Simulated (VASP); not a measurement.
Set up this calculation in VASP 6.6.1, as the native input.

```yaml
Task: relaxation of cell and atoms
Functional: PBE
Potentials_or_basis: VASP PAW PBE potentials, release 64 (Zr_sv, Al, N)
Cutoff: 600 eV
k_mesh: 4 × 4 × 4
Occupations: gaussian, width 0.1 eV
Spin: no spin polarisation
Dipole_correction: no
Further_INCAR_settings: ALGO = Normal; EDIFF = 1e-06; IBRION = 2; EDIFFG = -0.04; NSW = 90; ISIF = 3
```

The structure of ZrAl3N4 lies in POSCAR:

```
ZrAl3N4
1.0
    4.7163717700      0.0000000000      0.0000000000
    0.0000000000      4.7163717700      0.0000000000
    0.0000000000      0.0000000000      4.7163717700
Zr Al N
1 3 4
Direct
    0.0000000000      0.0000000000      0.0000000000
    0.5000000000      0.0000000000      0.5000000000
    0.5000000000      0.5000000000      0.0000000000
    0.0000000000      0.5000000000      0.5000000000
    0.0000000000      0.5000000000      0.0000000000
    0.5000000000      0.5000000000      0.5000000000
    0.0000000000      0.0000000000      0.5000000000
    0.5000000000      0.0000000000      0.0000000000
```

These files were run (other wordings do the same):

INCAR

```
SYSTEM = ZrAl3N4
PREC     = Accurate       ! precision mode
ENCUT    = 600            ! plane-wave cutoff, eV
EDIFF    = 1E-6           ! SCF threshold, eV
ISMEAR   = 0              ! smearing method
SIGMA    = 0.1            ! smearing width, eV
LREAL    = .False.        ! projectors in reciprocal space
LASPH    = .True.         ! aspherical terms in the spheres
NELM     = 80             ! most SCF steps
ALGO     = Normal         ! electronic algorithm
ISIF     = 3              ! what is computed and relaxed
LWAVE    = .False.        ! write WAVECAR
LCHARG   = .False.        ! write CHGCAR
GGA      = PE             ! functional
IBRION   = 2              ! ionic algorithm
NSW      = 90             ! ionic steps
EDIFFG   = -0.04          ! ionic threshold
```

KPOINTS

```
regular mesh
0
Gamma
  4 4 4
  0 0 0
```

Potentials or basis: VASP PAW PBE potentials, release 64 (Zr_sv, Al, N).

Run with:

```console
$ cat potpaw_PBE.64/Zr_sv/POTCAR potpaw_PBE.64/Al/POTCAR potpaw_PBE.64/N/POTCAR > POTCAR
$ mpirun -np 1 vasp_std > vasp.out
```

Results of the run:

- Relaxed volume: 9.90 Å³/atom
- Relaxed cell: a = 4.294 Å, b = 4.294 Å, c = 4.294 Å, α = 90.00°, β = 90.00°, γ = 90.00°
- Space group after relaxing (to 0.05 Å): Pm-3m (No. 221)
- Energy gained by relaxing: 412.9 meV/atom
- Ionic steps: 4
- Pressure after relaxing: 0.1 GPa

Caveat: the volume moved by over 15 % at a fixed basis, so the end points are rough.

Run time: 64 s on 1 thread of Intel(R) Xeon(R) 6975P-C (Granite Rapids) (shared host), peak memory 0.26 GiB.

Checking the settings:

There is a warning in the output of the VASP run above:

```
Your highest band is occupied at some k-points! Unless you are
performing a calculation for an insulator or semiconductor, without
unoccupied bands, you have included TOO FEW BANDS!! Please increase
the parameter NBANDS in file INCAR to ensure that the highest band
is unoccupied at all k-points. It is always recommended to include
a few unoccupied bands to accelerate the convergence of
molecular-dynamics runs (even for insulators or semiconductors),
since the presence of unoccupied bands improves wavefunction
prediction and helps to suppress 'band-crossings'.
```

With 25 bands the highest one wasn't always empty. A run without an empty band can't tell whether further states should be occupied, and if they should, its results are off.

So the calculation was run again with this line in the INCAR, all else as before:

```
NBANDS = 35
```

The warning no longer appears.

|  | first run | second run |
| --- | --- | --- |
| energy per atom, σ → 0 (eV) | -7.6095 | -7.6124 |
| relaxed volume per atom (Å³) | 9.90 | 9.91 |
| relaxed length of the first cell vector (Å) | 4.294 | 4.296 |

With the change the energy per atom falls by 0.0029 eV. As far as this setting goes, the second run's values are the better ones. But the second run ends far from its input cell, whose plane waves it kept, so it should be relaxed again from there. The other settings and the input cell are as before, and weren't tested.

Both runs used VASP 6.6.1, the later one in a build with local bug fixes that don't change this comparison. The second took 104 s on one core of an Intel Xeon Platinum 8259CL, on a shared host.
